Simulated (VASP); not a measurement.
# Ru in VASP: a series of runs

Aim: see how the results for Ru move with the level of theory and the settings. Levels: PBE. Tasks: relaxation of cell and atoms, electrostatic potential.

Everything below comes from runs of VASP 6.6.1. Logs are shortened: lines on timing, memory, paths and dates and some standing lists are left out, and cuts for length are marked.

## Step 1: The crystal as given

Symmetry: P6_3/mmc, No. 194, hexagonal system. The conventional cell has a = 2.690 Å, b = 2.690 Å, c = 4.250 Å, α = 90.00°, β = 90.00°, γ = 120.00°. Around Ru (site symmetry -6m2) lie 12 Ru at 2.63 to 2.69 Å.

## Step 2: Relaxation of cell and atoms, PBE

File INCAR:

```
  PREC = Accurate
  ENCUT = 230
  EDIFF = 1E-7
  ISMEAR = 1
  SIGMA = 0.1
  LREAL = False
  LASPH = True
  NELM = 120
  ALGO = Normal
  ISIF = 3
  LWAVE = False
  LCHARG = False
  GGA = PE
  IBRION = 2
  NSW = 40
  EDIFFG = -0.005
```

File KPOINTS:

```
Automatic mesh
0
Gamma
  18 18 10
```

File POSCAR:

```
Ru
1.0
    2.6900000000      0.0000000000      0.0000000000
   -1.3450000000      2.3296083400      0.0000000000
    0.0000000000      0.0000000000      4.2500000000
Ru
2
Direct
    0.3333333300      0.6666666700      0.2500000000
    0.6666666700      0.3333333300      0.7500000000
```

Potentials or basis: VASP PAW PBE potentials, recommended.

On the command line:

```sh
$ cat potpaw_PBE.64/Ru_pv/POTCAR > POTCAR
$ mpirun -np 1 vasp_std > vasp.out
```

OUTCAR:

```text
PREC = Accurate
   ENCUT = 230
   EDIFF = 1E-7
   ISMEAR = 1
   LREAL = False
   LASPH = True
   NELM = 120
   ISIF = 3
   GGA = PE
   IBRION = 2
   NSW = 40
   EDIFFG = -0.005

 ion  position               nearest neighbor table
   1  0.333  0.667  0.250-   2 2.63   2 2.63   2 2.63   2 2.63   2 2.63   2 2.63
   2  0.667  0.333  0.750-   1 2.63   1 2.63   1 2.63   1 2.63   1 2.63   1 2.63

  LATTYP: Found a hexagonal cell.
 ALAT       =     2.6900000000
 C/A-ratio  =     1.5799256506

  Lattice vectors:

 A1 = (   2.6900000000,   0.0000000000,   0.0000000000)
 A2 = (  -1.3450000000,   2.3296083400,   0.0000000000)
 A3 = (   0.0000000000,   0.0000000000,   4.2500000000)

Analysis of symmetry for initial positions (statically):
=====================================================================
 Subroutine PRICEL returns:
 Original cell was already a primitive cell.

 Routine SETGRP: Setting up the symmetry group for a
 hexagonal supercell.

 Subroutine GETGRP returns: Found 24 space group operations
 (whereof 12 operations were pure point group operations)
 out of a pool of 24 trial point group operations.

The static configuration has the point symmetry D_3d.
 The point group associated with its full space group is D_6h.

Analysis of symmetry for dynamics (positions and initial velocities):
=====================================================================
 Subroutine PRICEL returns:
 Original cell was already a primitive cell.

 Routine SETGRP: Setting up the symmetry group for a
 hexagonal supercell.

 Subroutine GETGRP returns: Found 24 space group operations
 (whereof 12 operations were pure point group operations)
 out of a pool of 24 trial point group operations.

The dynamic configuration has the point symmetry D_3d.
 The point group associated with its full space group is D_6h.

 Subroutine INISYM returns: Found 24 space group operations
 (whereof 12 operations are pure point group operations),
 and found     1 'primitive' translations

----------------------------------------------------------------------------------------

                                     Primitive cell

  volume of cell :      26.6332

  direct lattice vectors                    reciprocal lattice vectors
     2.690000000  0.000000000  0.000000000     0.371747212  0.214628353  0.000000000
    -1.345000000  2.329608340  0.000000000     0.000000000  0.429256705  0.000000000
     0.000000000  0.000000000  4.250000000     0.000000000  0.000000000  0.235294118

  length of vectors
     2.690000000  2.690000003  4.250000000     0.429256706  0.429256705  0.235294118

  position of ions in fractional coordinates (direct lattice)
     0.333333330  0.666666670  0.250000000
     0.666666670  0.333333330  0.750000000

  ion indices of the primitive-cell ions
   primitive index   ion index
                 1           1
                 2           2

----------------------------------------------------------------------------------------

 KPOINTS: Automatic mesh

Automatic generation of k-mesh.
 Grid dimensions read from file:
 generate k-points for:   18   18   10

 Generating k-lattice:

  Cartesian coordinates                     Fractional coordinates (reciprocal lattice)
     0.020652623  0.011923797  0.000000000     0.055555556  0.000000000  0.000000000
     0.000000000  0.023847595  0.000000000     0.000000000  0.055555556  0.000000000
     0.000000000  0.000000000  0.023529412     0.000000000  0.000000000  0.100000000

  Length of vectors
     0.023847595  0.023847595  0.023529412

  Shift w.r.t. Gamma in fractional coordinates (k-lattice)
     0.000000000  0.000000000  0.000000000

 Subroutine IBZKPT returns following result:
 ===========================================

 Found    222 irreducible k-points:

 Following reciprocal coordinates:
            Coordinates               Weight
  0.000000  0.000000  0.000000      1.000000
  0.055556 -0.000000  0.000000      6.000000
  0.111111 -0.000000  0.000000      6.000000
  0.166667  0.000000  0.000000      6.000000
  0.222222 -0.000000  0.000000      6.000000
  0.277778  0.000000  0.000000      6.000000
[... 16 lines left out ...]
  0.333333  0.111111  0.000000     12.000000
  0.388889  0.111111  0.000000     12.000000
 [... further k-points ...]
   k-points           NKPTS =    222   k-points in BZ     NKDIM =    222   number of bands    NBANDS=     18
[... 1 line left out ...]
   total plane-waves  NPLWV =   4704
   dimension x,y,z NGX =    14 NGY =   14 NGZ =   24
   dimension x,y,z NGXF=    28 NGYF=   28 NGZF=   48
   ions per type =               2
   NGX,Y,Z   is equivalent  to a cutoff of   8.65,  8.65,  9.39 a.u.
   NGXF,Y,Z  is equivalent  to a cutoff of  17.30, 17.30, 18.78 a.u.
 SYSTEM =  unknown system
   PREC   = accura    normal or accurate (medium, high low for compatibility)
   ISTART =      0    job   : 0-new  1-cont  2-samecut
   ICHARG =      2    charge: 1-file 2-atom 10-const
   ISPIN  =      1    spin polarized calculation?
   LNONCOLLINEAR =      F non collinear calculations
   LSORBIT =      F    spin-orbit coupling
   LASPH  =      T    aspherical Exc in radial PAW
   ENCUT  =  230.0 eV  16.90 Ry    4.11 a.u.   3.33  3.33  5.26*2*pi/ulx,y,z
   NELM   =    120;   NELMIN=  2; NELMDL= -5     # of ELM steps
   EDIFF  = 0.1E-06   stopping-criterion for ELM
   LREAL  =      F    real-space projection
   EDIFFG = -.5E-02   stopping-criterion for IOM
   NSW    =     40    number of steps for IOM
   IBRION =      2    ionic relax: 0-MD 1-quasi-New 2-CG
   NFREE  =      1    steps in history (QN), initial steepest desc. (CG)
   ISIF   =      3    stress and relaxation
   ISYM   =      2    0-nonsym 1-usesym 2-fastsym
   POTIM  = 0.5000    time-step for ionic-motion
   TEBEG  =    0.0;   TEEND  =   0.0 temperature during run
   PSTRESS=    0.0 pullay stress
   NELECT =      28.0000    total number of electrons
   NUPDOWN=      -1.0000    fix difference up-down
[... 1 line left out ...]
   EFERMI =   0.00;   METHOD = LEGACY
   ISMEAR =     1;   SIGMA  =   0.10  broadening in eV -4-tet -1-fermi 0-gaus
   EFERMI_NEDOS =   21; number of points for ismear=-14 and -15
   IALGO  =     38    algorithm
   IMIX   =      4    mixing-type and parameters
     AMIX     =   0.40;   BMIX     =  1.00
     AMIX_MAG =   1.60;   BMIX_MAG =  1.00
  volume/ion in A,a.u.               =      13.32        89.87
  Fermi-wavevector in a.u.,A,eV,Ry     =   1.664637  3.145707 37.701953  2.771015
  Thomas-Fermi vector in A             =   2.751146
   LORBIT       =      0    0 simple, 1 ext, 2 COOP (PROOUT), +10 PAW based schemes
   GGA     = PE    functional components
   LHFCALC =     F    Hartree Fock is set to
   AEXX    =    0.0000 exact exchange contribution
   IVDW    =     0    specifies the selected vdW correction
   LEPSILON=     F    determine dielectric tensor
   LRPA    =     F    only Hartree local field effects (RPA)
 conjugate gradient relaxation of ions
 non-spin polarized calculation
 Methfessel and Paxton  Order N= 1 SIGMA  =   0.10
  energy-cutoff  :      230.00
  volume of cell :       26.63
 maximum number of plane-waves:       222
 NGX is ok and might be reduce to    14
   NGX =  7   NGY =  7   NGZ = 11

--------------------------------------- Ionic step        1  -------------------------------------------

 number of electron      27.9999965 magnetization

 Free energy of the ion-electron system (eV)
  ---------------------------------------------------
  [two terms that belong to the potentials are left out]
  Ewald energy   TEWEN  =     -3438.47663336
  -Hartree energ DENC   =      -520.13761594
  -exchange      EXHF   =         0.00000000
  -V(xc)+E(xc)   XCENC  =       114.45801614
  PAW double counting   =      3591.00262088    -3571.93611397
  entropy T*S    EENTRO =        -0.00066320
[... 1 line left out ...]
  Solvation  Ediel_sol  =         0.00000000
  ext. energy  EPLUGINS =         0.00000000
  ---------------------------------------------------
  free energy    TOTEN  =       -18.31026004 eV

  energy without entropy =      -18.30959684  energy(sigma->0) =      -18.31003897

------------------------ aborting loop because EDIFF is reached ----------------------------------------

  FORCE on cell =-STRESS in cart. coord.  units (eV):
  Direction    XX          YY          ZZ          XY          YZ          ZX
  --------------------------------------------------------------------------------------
  [the row that belongs to the potentials is left out]
  Ewald   -1161.94987 -1161.94987 -1114.57928     0.00000    -0.00000     0.00000
  Hartree   166.49957   166.49957   187.13804     0.00000    -0.00000    -0.00000
  E(xc)    -142.68687  -142.68688  -142.63096    -0.00000    -0.00000    -0.00000
  Local     336.22010   336.22012   269.96134     0.00002     0.00000     0.00000
  n-local   -49.53835   -51.14062   -49.25514   -13.11446     1.97485     2.11531
  augment   156.37711   156.37708   155.61072    -0.00002     0.00000    -0.00000
  Kinetic   436.77254   431.48136   432.11204   -11.85195    -2.06086    -0.33029
  Fock        0.00000     0.00000     0.00000     0.00000     0.00000     0.00000
  -------------------------------------------------------------------------------------
  Total       -2.0096030     -2.0096030     -1.9003347     -0.0000000      0.0000000      0.0000000
  in kB     -120.8917674   -120.8917678   -114.3185086     -0.0000000      0.0000000      0.0000000
  external PRESSURE =    -118.7006812 kB  Pullay stress =       0.0000000 kB
[... 336 lines left out ...]
  energy  without entropy=      -18.3309108349  energy(sigma->0) =      -18.33126809

--------------------------------------- Ionic step        9  -------------------------------------------

 number of electron      27.9999967 magnetization

 Free energy of the ion-electron system (eV)
  ---------------------------------------------------
  [two terms that belong to the potentials are left out]
  Ewald energy   TEWEN  =     -3463.24233160
  -Hartree energ DENC   =      -510.47845120
  -exchange      EXHF   =         0.00000000
  -V(xc)+E(xc)   XCENC  =       114.71661860
  PAW double counting   =      3638.98672671    -3620.17087429
  entropy T*S    EENTRO =        -0.00056960
[... 1 line left out ...]
  Solvation  Ediel_sol  =         0.00000000
  ext. energy  EPLUGINS =         0.00000000
  ---------------------------------------------------
  free energy    TOTEN  =       -18.33150858 eV

  energy without entropy =      -18.33093898  energy(sigma->0) =      -18.33131871

 E-fermi :  13.5855     XC(G=0): -14.3733

 val. band max:       13.5802895484   @ k =   0.1667   0.0000   0.4000
 cond. band min:      13.5908681354   @ k =   0.1667   0.1111   0.3000
[... 1 line left out ...]
 Fermi energy:        13.5854763580

[... 504 lines left out ...]
 [... further k-points ...]

------------------------ aborting loop because EDIFF is reached ----------------------------------------

  FORCE on cell =-STRESS in cart. coord.  units (eV):
  Direction    XX          YY          ZZ          XY          YZ          ZX
  --------------------------------------------------------------------------------------
  [the row that belongs to the potentials is left out]
  Ewald   -1169.57771 -1169.57771 -1124.08931     0.00000    -0.00000     0.00000
  Hartree   163.62506   163.62506   183.22834     0.00000    -0.00000    -0.00000
  E(xc)    -142.91930  -142.91930  -142.86731    -0.00000    -0.00000     0.00000
  Local     341.08131   341.08132   277.74066     0.00000     0.00000     0.00000
  n-local   -47.74479   -49.41616   -47.61461   -13.48981     1.98108     2.11167
  augment   156.24250   156.24248   155.50052    -0.00002    -0.00000     0.00000
  Kinetic   437.39682   432.09693   432.71969   -12.22376    -2.05701    -0.33403
  Fock        0.00000     0.00000     0.00000     0.00000     0.00000     0.00000
  -------------------------------------------------------------------------------------
  Total        0.0018090      0.0018090      0.0015395     -0.0000000      0.0000000      0.0000000
  in kB        0.1111846      0.1111846      0.0946246     -0.0000000      0.0000000      0.0000000
  external PRESSURE =       0.1056646 kB  Pullay stress =       0.0000000 kB
[... 17 lines left out ...]
  FREE ENERGIE OF THE ION-ELECTRON SYSTEM (eV)
  ---------------------------------------------------
  free  energy   TOTEN  =       -18.3315085777 eV

  energy  without entropy=      -18.3309389825  energy(sigma->0) =      -18.33131871

 reached required accuracy - stopping structural energy minimisation
```

Run time: 1.8 min. Hardware: 1 thread of Intel Xeon Platinum 8488C (Sapphire Rapids), shared host; peak memory 0.14 GiB.

What came out:

```yaml
Free_energy: -18.3315 eV
Relaxed_volume: 13.03 Å³/atom
Relaxed_cell: a = 2.669 Å, b = 2.669 Å, c = 4.225 Å, α = 90.00°, β = 90.00°, γ = 120.00°
Space_group_after_relaxing: P6_3/mmc (No. 194)
Energy_gained_by_relaxing: 10.6 meV/atom
Ionic_steps: 9
Pressure_after_relaxing: 0.0 GPa
```

The path:
```csv
step,energy change (eV),largest force (eV/Å),pressure (GPa),volume (Å³)
1,0.0000,0.0000,-11.87,26.63
2,0.6976,0.0000,81.00,23.01
3,-0.0211,0.0000,-0.61,26.10
4,-0.0212,0.0000,-0.01,26.07
5,-0.0212,0.0000,0.23,26.06
6,-0.0209,0.0000,-1.12,26.12
7,-0.0212,0.0000,-0.20,26.08
8,-0.0212,0.0000,0.51,26.04
9,-0.0212,0.0000,0.01,26.07
```

Final structure:
```
Ru
1.0
     2.66927    0.00000    0.00000
    -1.33464    2.31166    0.00000
     0.00000    0.00000    4.22451
Ru
2
Direct
  0.33333 0.66667 0.25000
  0.66667 0.33333 0.75000
```

PBE usually gives volumes a little too large and moduli too small.

(Part 1 of 2 ends here.)

Refining the calculation:

A setting needs another look in the VASP run above. ENCUT = 230 eV lies below the default cutoff (ENMAX) of the Ru_pv potential. An incomplete basis shows most in the stress, where it acts as a false pressure (Pulay stress), and so also in a relaxed cell. The usual choice for stresses is about 1.3 times the largest ENMAX.

So the calculation was run again with this line in the INCAR, and nothing else changed:

```
ENCUT = 320
```

|  | first run | second run |
| --- | --- | --- |
| relaxed volume per atom (Å³) | 13.03 | 13.70 |
| relaxed length of the first cell vector (Å) | 2.669 | 2.715 |
| relaxed length of the third cell vector (Å) | 4.225 | 4.292 |

With the change the relaxed volume per atom grows by 0.67 Å³ (5.1 %). As far as this setting goes, the second run's values are the better ones. The other settings and the input cell are as before, and weren't tested.

Both runs used VASP 6.6.1, the later one in a build with local bug fixes that don't change this comparison. The second took 137 s on one core of an Intel Xeon Platinum 8375C, on a shared host.
